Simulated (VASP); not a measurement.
# A VASP study of MnB (r2SCAN): structure first, properties next, part 2 of 2

What structure does MnB take at this level, and what are its properties? Left out of this account: 1 further run (core levels: core levels are not valid at this level). The start is a cell from a database of measured crystal structures.

VASP 6.6.1; r2SCAN, spin-polarised from a ferromagnetic start; plane waves and PAW (Mn_pv, B).

Still holding for the runs below: The magnetic state follows from one typed start and may not be the lowest.

So far, moment of the cell, from the last line of the log (μB): step 2 (full relaxation (r2SCAN)) 8.36; step 3 (second relaxation) 8.36; step 6 (total and projected DOS (r2SCAN)) 8.27.

**7. Optical spectrum (r2SCAN)**

LOPTICS sums transitions from filled to empty bands. NBANDS is raised for it.

File INCAR:

```
SYSTEM = MnB
PREC = Accurate
ENCUT = 420
EDIFF = 1E-06
NELM = 100
ISMEAR = 0
SIGMA = 0.05
LREAL = .FALSE.
ALGO = Normal
METAGGA = R2SCAN
LASPH = .TRUE.
NBANDS = 96
ISPIN = 2
MAGMOM = 2.275 2.275 2.275 2.275 -0.147 -0.147 -0.147 -0.147
LMAXMIX = 4
LORBIT = 11
LWAVE = .FALSE.
LCHARG = .FALSE.
KPAR = 4
LOPTICS = .TRUE.
NEDOS = 1500
CSHIFT = 0.1
```

File POSCAR:

```
MnB
1.0
    5.4854944803      0.0000000000      0.0000000000
    0.0000000000      2.9552940464      0.0000000000
    0.0000000000      0.0000000000      4.1014735145
Mn B
4 4
Direct
    0.1750588783      0.2500000000      0.1222816721
    0.3249411217      0.7500000000      0.6222816721
    0.6750588783      0.2500000000      0.3777183279
    0.8249411217      0.7500000000      0.8777183279
    0.0339679626      0.2500000000      0.6163644361
    0.4660320374      0.7500000000      0.1163644361
    0.5339679626      0.2500000000      0.8836355639
    0.9660320374      0.7500000000      0.3836355639
```

File KPOINTS:

```
Automatic mesh
0
Gamma
5 10 7
0 0 0
```

PAW data sets: Mn_pv and B (PBE family, release 64).

Started as:

```console
$ mpirun -np 4 vasp_std
```

It took 13 min on 4 MPI ranks of AMD EPYC 7R43, shared host; peak memory 3.9 GiB.

These are independent-particle spectra without excitons or local fields, and fine structure depends on the mesh and on CSHIFT. The intraband (Drude) part is not in this spectrum.

Numbers from this step:

```yaml
bands: 96
energy_at_zero_smearing: -92.3227 eV
fermi_energy: 10.02 eV
pressure: 0.08693 GPa
moment_of_the_cell_from_the_last_line_of_the_log: 8.364 μB
```

The imaginary dielectric function has structure finer than the step of the table below, so its rows give means over 1 eV, whole bins alone (the curve runs from 0 to 25.0 eV). Peaks (eV: height): xx 0.2: 107; yy 0.2: 71.7; zz 0.4: 44.7, 0.8: 48.6.

Table of imaginary dielectric function by photon energy; means over each step:

| photon energy (eV) | xx | yy | zz |
| --- | --- | --- | --- |
| 1 | 33.2 | 30.8 | 40.7 |
| 2 | 29.9 | 21.3 | 24.9 |
| 3 | 16.2 | 13.7 | 11.4 |
| 4 | 10.7 | 9.84 | 10.6 |
| 5 | 9.00 | 10.2 | 11.6 |
| 6 | 7.51 | 8.10 | 8.87 |
| 7 | 6.32 | 7.28 | 6.60 |
| 8 | 7.33 | 5.48 | 5.24 |
| 9 | 6.00 | 4.73 | 4.82 |
| 10 | 4.48 | 4.19 | 4.29 |
| 11 | 3.33 | 3.71 | 3.27 |
| 12 | 3.46 | 5.18 | 4.56 |
| 13 | 3.35 | 5.91 | 4.48 |
| 14 | 3.02 | 4.38 | 4.25 |
| 15 | 2.53 | 2.49 | 3.11 |
| 16 | 2.32 | 2.03 | 2.22 |
| 17 | 1.92 | 1.59 | 1.63 |
| 18 | 1.48 | 1.21 | 1.40 |
| 19 | 1.24 | 1.05 | 1.14 |
| 20 | 1.01 | 0.863 | 0.899 |
| 21 | 0.781 | 0.632 | 0.654 |
| 22 | 0.658 | 0.613 | 0.596 |
| 23 | 0.569 | 0.556 | 0.512 |
| 24 | 0.513 | 0.465 | 0.439 |

Real dielectric function against photon energy:

| photon energy (eV) | xx | yy | zz |
| --- | --- | --- | --- |
| 0 | 209 | 151 | 88.0 |
| 1 | 27.0 | 19.9 | 21.3 |
| 2 | 5.92 | 6.85 | -3.24 |
| 3 | -1.76 | 1.78 | 1.36 |
| 4 | 0.281 | 3.28 | 4.52 |
| 5 | -0.487 | 1.35 | 1.50 |
| 6 | 0.676 | 0.412 | -0.920 |
| 7 | 0.241 | -0.0742 | -1.57 |
| 8 | 0.293 | -0.648 | -0.708 |
| 9 | -1.15 | 0.235 | 0.183 |
| 10 | -1.51 | 0.0161 | -0.840 |
| 11 | -0.829 | 1.28 | 0.346 |
| 12 | -0.126 | 1.20 | 0.702 |
| 13 | -1.05 | -0.986 | -0.375 |
| 14 | -0.734 | -2.20 | -1.37 |
| 15 | -1.11 | -2.37 | -1.90 |
| 16 | -1.18 | -1.35 | -1.73 |
| 17 | -1.09 | -1.57 | -1.29 |
| 18 | -0.903 | -1.09 | -1.08 |
| 19 | -0.780 | -0.872 | -0.885 |
| 20 | -0.636 | -0.733 | -0.833 |
| 21 | -0.577 | -0.460 | -0.567 |
| 22 | -0.322 | -0.299 | -0.331 |
| 23 | -0.200 | -0.196 | -0.252 |
| 24 | -0.111 | -0.0919 | -0.0811 |

**8. Volume scan with r2SCAN**

An equation of state needs energies on both sides of the minimum, all on one mesh and cutoff.

Changes to INCAR since step 7:

```diff
@@ -11,3 +11,3 @@
 LASPH = .TRUE.
-NBANDS = 96
+NBANDS = 49
 ISPIN = 2
@@ -19,4 +19,2 @@
 KPAR = 4
-LOPTICS = .TRUE.
-NEDOS = 1500
-CSHIFT = 0.1
+ISIF = 2
```

Changes to POSCAR since step 7:

```diff
@@ -2,5 +2,5 @@
 1.0
-    5.4854944803      0.0000000000      0.0000000000
-    0.0000000000      2.9552940464      0.0000000000
-    0.0000000000      0.0000000000      4.1014735145
+    5.3735141923      0.0000000000      0.0000000000
+    0.0000000000      2.8949649950      0.0000000000
+    0.0000000000      0.0000000000      4.0177464801
 Mn B
```

File KPOINTS:

```
Automatic mesh
0
Gamma
4 7 5
0 0 0
```

Started as:

```console
$ mpirun -np 4 vasp_std
```

Run time: 3.1 min. Hardware: 4 MPI ranks; peak memory 0.87 GiB; 10 min of CPU time.

The scan keeps the cell's shape and the fractional positions fixed.

Numbers from this step:

- bands: 49
- irreducible k-points: 36
- free energy (TOTEN): -92.0823 eV
- energy at zero smearing: -92.0812 eV
- Fermi energy: 10.78 eV
- pressure: 19.35 GPa
- moment of the cell, from the last line of the log: 8.113 μB

Spin moment in the PAW sphere by atom:

| atom | spin moment in the PAW sphere (μB) |
| --- | --- |
| Mn1 | 2.18 |
| Mn2 | 2.18 |
| Mn3 | 2.18 |
| Mn4 | 2.18 |
| B5 | -0.13 |
| B6 | -0.13 |
| B7 | -0.13 |
| B8 | -0.13 |

Force by atom:

| atom | x (eV/Å) | y (eV/Å) | z (eV/Å) | size |
| --- | --- | --- | --- | --- |
| Mn1 | -0.053 | 0.000 | -0.033 | 0.062 |
| Mn2 | 0.053 | 0.000 | -0.033 | 0.062 |
| Mn3 | -0.053 | 0.000 | 0.033 | 0.062 |
| Mn4 | 0.053 | 0.000 | 0.033 | 0.062 |
| B5 | 0.049 | 0.000 | 0.124 | 0.133 |
| B6 | -0.049 | 0.000 | 0.124 | 0.133 |
| B7 | 0.049 | 0.000 | -0.124 | 0.133 |
| B8 | -0.049 | 0.000 | -0.124 | 0.133 |

The pressure here is 19.35 GPa.

**9. Volume scan with r2SCAN (run 2)**

INCAR is that of step 8.

Changes to POSCAR since step 8:

```diff
@@ -2,5 +2,5 @@
 1.0
-    5.3735141923      0.0000000000      0.0000000000
-    0.0000000000      2.8949649950      0.0000000000
-    0.0000000000      0.0000000000      4.0177464801
+    5.4113570884      0.0000000000      0.0000000000
+    0.0000000000      2.9153527442      0.0000000000
+    0.0000000000      0.0000000000      4.0460414016
 Mn B
```

KPOINTS is that of step 8.

Started as:

```console
$ mpirun -np 4 vasp_std
```

Elapsed: 3.2 min, on 4 MPI ranks; peak memory 0.87 GiB.

This step gave:

```yaml
scf_cycles: 17
free_energy_toten: -92.2207 eV
energy_at_zero_smearing: -92.2200 eV
fermi_energy: 10.51 eV
pressure: 12.06 GPa
moment_of_the_cell_from_the_last_line_of_the_log: 8.185 μB
```

Force by atom:

| atom | x (eV/Å) | y (eV/Å) | z (eV/Å) | size |
| --- | --- | --- | --- | --- |
| Mn1 | -0.0209 | 0.0000 | -0.0097 | 0.0230 |
| Mn2 | 0.0209 | 0.0000 | -0.0097 | 0.0230 |
| Mn3 | -0.0209 | 0.0000 | 0.0097 | 0.0230 |
| Mn4 | 0.0209 | 0.0000 | 0.0097 | 0.0230 |
| B5 | 0.0245 | 0.0000 | 0.0795 | 0.0832 |
| B6 | -0.0245 | 0.0000 | 0.0795 | 0.0832 |
| B7 | 0.0245 | 0.0000 | -0.0795 | 0.0832 |
| B8 | -0.0245 | 0.0000 | -0.0795 | 0.0832 |

The pressure falls from 19.35 to 12.06 GPa.

The run ends at a pressure of 12.06 GPa, with forces up to 0.083 eV/Å.

**10. Volume scan with r2SCAN (run 3)**

INCAR is that of step 9.

Changes to POSCAR since step 9:

```diff
@@ -2,5 +2,5 @@
 1.0
-    5.4113570884      0.0000000000      0.0000000000
-    0.0000000000      2.9153527442      0.0000000000
-    0.0000000000      0.0000000000      4.0460414016
+    5.4486779718      0.0000000000      0.0000000000
+    0.0000000000      2.9354592605      0.0000000000
+    0.0000000000      0.0000000000      4.0739460172
 Mn B
```

KPOINTS is that of step 9.

Started as:

```console
$ mpirun -np 4 vasp_std
```

The job ended after 3.4 min (4 MPI ranks; peak memory 0.88 GiB; 11 min of CPU time).

The pressure falls from 12.06 to 5.55 GPa.

The run ends at a pressure of 5.55 GPa, with forces up to 0.041 eV/Å.

**11. Volume scan with r2SCAN (run 4)**

INCAR is that of step 10.

Changes to POSCAR since step 10:

```diff
@@ -2,5 +2,5 @@
 1.0
-    5.4486779718      0.0000000000      0.0000000000
-    0.0000000000      2.9354592605      0.0000000000
-    0.0000000000      0.0000000000      4.0739460172
+    5.4854944803      0.0000000000      0.0000000000
+    0.0000000000      2.9552940464      0.0000000000
+    0.0000000000      0.0000000000      4.1014735145
 Mn B
```

KPOINTS is that of step 10.

Started as:

```console
$ mpirun -np 4 vasp_std
```

Elapsed: 3.6 min, on 4 MPI ranks; peak memory 0.88 GiB.

Spin moment in the PAW sphere by atom:

| atom | spin moment in the PAW sphere (μB) |
| --- | --- |
| Mn1 | 2.27 |
| Mn2 | 2.27 |
| Mn3 | 2.27 |
| Mn4 | 2.27 |
| B5 | -0.15 |
| B6 | -0.15 |
| B7 | -0.15 |
| B8 | -0.15 |

The pressure falls from 5.55 to 0.03 GPa.

The run ends at a pressure of 0.03 GPa, with forces up to 0.0091 eV/Å.

**12. Volume scan with r2SCAN (run 5)**

INCAR is that of step 11.

Changes to POSCAR since step 11:

```diff
@@ -2,5 +2,5 @@
 1.0
-    5.4854944803      0.0000000000      0.0000000000
-    0.0000000000      2.9552940464      0.0000000000
-    0.0000000000      0.0000000000      4.1014735145
+    5.5218233170      0.0000000000      0.0000000000
+    0.0000000000      2.9748661005      0.0000000000
+    0.0000000000      0.0000000000      4.1286363824
 Mn B
```

KPOINTS is that of step 11.

Started as:

```console
$ mpirun -np 4 vasp_std
```

The job ended after 3.3 min (4 MPI ranks; peak memory 0.9 GiB).

Spin moment in the PAW sphere by atom:

| atom | spin moment in the PAW sphere (μB) |
| --- | --- |
| Mn1 | 2.31 |
| Mn2 | 2.31 |
| Mn3 | 2.31 |
| Mn4 | 2.31 |
| B5 | -0.15 |
| B6 | -0.15 |
| B7 | -0.15 |
| B8 | -0.15 |

The pressure falls from 0.03 to -5.13 GPa.

The run ends at a pressure of -5.13 GPa, with forces up to 0.044 eV/Å.

**13. Volume scan with r2SCAN (run 6)**

INCAR is that of step 12.

Changes to POSCAR since step 12:

```diff
@@ -2,5 +2,5 @@
 1.0
-    5.5218233170      0.0000000000      0.0000000000
-    0.0000000000      2.9748661005      0.0000000000
-    0.0000000000      0.0000000000      4.1286363824
+    5.5576803173      0.0000000000      0.0000000000
+    0.0000000000      2.9941839542      0.0000000000
+    0.0000000000      0.0000000000      4.1554464607
 Mn B
```

KPOINTS is that of step 12.

Started as:

```console
$ mpirun -np 4 vasp_std
```

It took 3.4 min on 4 MPI ranks; peak memory 0.92 GiB; 12 min of CPU time.

The pressure falls from -5.13 to -10.02 GPa.

The run ends at a pressure of -10.02 GPa, with forces up to 0.084 eV/Å.

**14. Volume scan with r2SCAN (run 7)**

A prediction first. A parabola through the 6 pressures of evenly scaled cells so far, P = -0.09 -274.5 t +620 t² GPa with t = ln(V/V₁) and V₁ the volume at scale 1, gives -13.98 GPa at t = +0.0583.

INCAR is that of step 13.

Changes to POSCAR since step 13:

```diff
@@ -2,5 +2,5 @@
 1.0
-    5.5576803173      0.0000000000      0.0000000000
-    0.0000000000      2.9941839542      0.0000000000
-    0.0000000000      0.0000000000      4.1554464607
+    5.5930805094      0.0000000000      0.0000000000
+    0.0000000000      3.0132557037      0.0000000000
+    0.0000000000      0.0000000000      4.1819149862
 Mn B
```

KPOINTS is that of step 13.

Started as:

```console
$ mpirun -np 4 vasp_std
```

Run time: 3.4 min. Hardware: 4 MPI ranks; peak memory 0.91 GiB; 11 min of CPU time.

Spin moment in the PAW sphere by atom:

| atom | spin moment in the PAW sphere (μB) |
| --- | --- |
| Mn1 | 2.35 |
| Mn2 | 2.35 |
| Mn3 | 2.35 |
| Mn4 | 2.35 |
| B5 | -0.16 |
| B6 | -0.16 |
| B7 | -0.16 |
| B8 | -0.16 |

The pressure falls from -10.02 to -14.33 GPa. The parabola predicted -13.98 GPa, +0.35 GPa off.

**15. The series together**

Times are for 4 MPI ranks of AMD EPYC 7R43, shared host. The series side by side:

| no. | volume scale | energy above the lowest point (meV/atom) | pressure (GPa) | time | memory (GiB) |
| --- | --- | --- | --- | --- | --- |
| 1 | 0.94 | 31.25 | 19.35 | 3.1 min | 0.87 |
| 2 | 0.96 | 13.89 | 12.06 | 3.2 min | 0.87 |
| 3 | 0.98 | 3.73 | 5.548 | 3.4 min | 0.88 |
| 4 | 1 | 0 | 0.02866 | 3.6 min | 0.88 |
| 5 | 1.02 | 1.6 | -5.129 | 3.3 min | 0.9 |
| 6 | 1.04 | 8.46 | -10.02 | 3.4 min | 0.92 |
| 7 | 1.06 | 20.18 | -14.33 | 3.4 min | 0.91 |

**16. Fit for r2SCAN**

This step: Birch-Murnaghan fit, r2SCAN; plane waves and PAW (VASP 6.6.1).

Derived from the runs above.

Numbers from this step:

- pressure derivative of the bulk modulus: 4.140
- r.m.s. error of the fit: 8.27e-5 eV/atom
- minimum inside the sampled range: yes
- bulk modulus: 270.5 GPa
- equilibrium volume of the fit: 8.340 Å³/atom

Energy above the fitted minimum against volume:

| volume (Å³/atom) | energy above the fitted minimum (eV/atom) |
| --- | --- |
| 7.813 | 0.0315 |
| 7.979 | 0.0141 |
| 8.145 | 0.00397 |
| 8.311 | 2.4e-4 |
| 8.477 | 0.00183 |
| 8.644 | 0.00870 |
| 8.810 | 0.0204 |

The fitted volume lies +0.34 % from the relaxed one. At a finite cutoff and mesh the minimum of the energy and the zero of the stress don't quite coincide, and the relaxation stops at a threshold. The atoms bear forces along the scan, since they were held; freeing them would lower the modulus.

**17. Outcome**

| Item | Value |
| --- | --- |
| relaxed volume | 8.311 Å³/atom |
| relaxed conventional cell a, b, c | 5.485, 2.955, 4.101 Å |
| space group after relaxing, within 0.02 Å | Pnma (No. 62) |
| moment of the cell (5×10×7 mesh) | 8.27 μB |
| largest site moment (5×10×7 mesh) | 2.25 μB on Mn1 |
| band gap | none, a metal |
| DOS at the Fermi level | 1.45 states/eV/cell |
| bulk modulus from the fit | 270 GPa |
| volume from the fit | 8.34 Å³/atom |

**Reading.** With r2SCAN, MnB relaxes to 8.311 Å³/atom in space group Pnma, comes out as a metal, keeps moments of up to 2.25 μB (5×10×7 mesh) and has a bulk modulus of 270 GPa at fixed shape and positions, an upper bound. Against the listed cell the volume lies -3.2 % (a -1.4 %, b -0.7 %, c -1.1 %). Band structure (r2SCAN), spin up: Of the bands kept, 2 cross the Fermi level on this path. Band structure (r2SCAN), spin down: Of the bands kept, 2 cross the Fermi level on this path. The k-sampling is coarse for a metal, so the Fermi level, moments, pressures and the shape of the cell carry errors. Only the typed magnetic starts were tried, so the magnetic ground state may differ and with it the other results. No search among competing phases was made, and a listed structure need not be the one stable at ambient conditions. All values are for a static lattice at zero temperature.

**Correction: too low a cutoff for the pressure**

This study has ENCUT = 420 eV for its scan of the volume. The stress converges more slowly with the cutoff than energy differences do. VASP takes it at a fixed set of plane waves, and what an incomplete set leaves out, the Pulay stress, makes the pressure too low and a relaxed cell too small. VASP doesn't warn of that. The scan shows it: its pressures should equal -dE/dV of its own energies, but lie 1.0 GPa below on average.

The scan's 7 single points are repeated at higher cutoffs. Changes from the first run's INCAR to the rerun's:

```diff
-ENCUT = 420
+ENCUT = 710
```

Started by `mpirun -np 4 vasp_std`, the last run ends with:

```text
DAV:  16    -0.921876995095E+02   -0.55769E-05   -0.10321E-06  4456   0.532E-03    0.198E-03
DAV:  17    -0.921877025794E+02   -0.30699E-05   -0.12733E-07  3723   0.216E-03    0.103E-03
DAV:  18    -0.921877024663E+02    0.11308E-06   -0.24512E-08  3664   0.118E-03
   1 F= -.92187702E+02 E0= -.92186779E+02  d E =-.184614E-02  mag=     8.5130
```

The runs side by side (E is the free energy, in a Birch-Murnaghan fit):

| run | ENCUT (eV) | pressure less -dE/dV (GPa) | volume at zero pressure (Å³/atom) | volume at the energy's minimum (Å³/atom) | wall time |
| --- | --- | --- | --- | --- | --- |
| first runs | 420 | -0.99 | 8.311 | 8.339 | 24 min on 4 ranks, 7 runs |
| the same again | 420 | -0.99 | 8.311 | 8.339 | 11 min on 4 ranks, 7 runs |
| test | 550 | -0.16 | 8.334 | 8.338 | 14 min on 4 ranks, 7 runs |
| rerun | 710 | -0.22 | 8.334 | 8.340 | 24 min on 4 ranks, 7 runs |

The last two rows agree within 0.003 Å³/atom and 0.06 GPa, so the tabulated values have converged to about that. The first runs were on 4 MPI ranks of AMD EPYC 7R43 (Zen 3), shared host. The later ones used another build of VASP 6.6.1, on AMD EPYC (Zen 3, Zen 4 and Zen 5) in virtual machines on shared hosts, so their times compare only roughly.

At the higher cutoff the two pressures agree within 0.22 GPa on average. The volume at zero pressure goes from 8.311 to 8.334 Å³/atom, while the volume at the energy's minimum goes from 8.339 to 8.340 Å³/atom. So pressures above at the first cutoff are too low by about 0.8 GPa, and a cell relaxed on them is too small by about 0.3 % in volume. The properties computed on that cell weren't redone in this section.

[Lines on the potential files, build, host, timing and source positions are cut from VASP's logs without a mark.]

[Logs are printed without paths, hosts, clocks, repeated set-up lines and the standing remarks that a program may print on its own settings, such as how far it seeks lower states.]

[Hosts, paths, dates, database ids (printed as entryN), source tags and the programs' standing remarks are cut or masked in the printed files.]
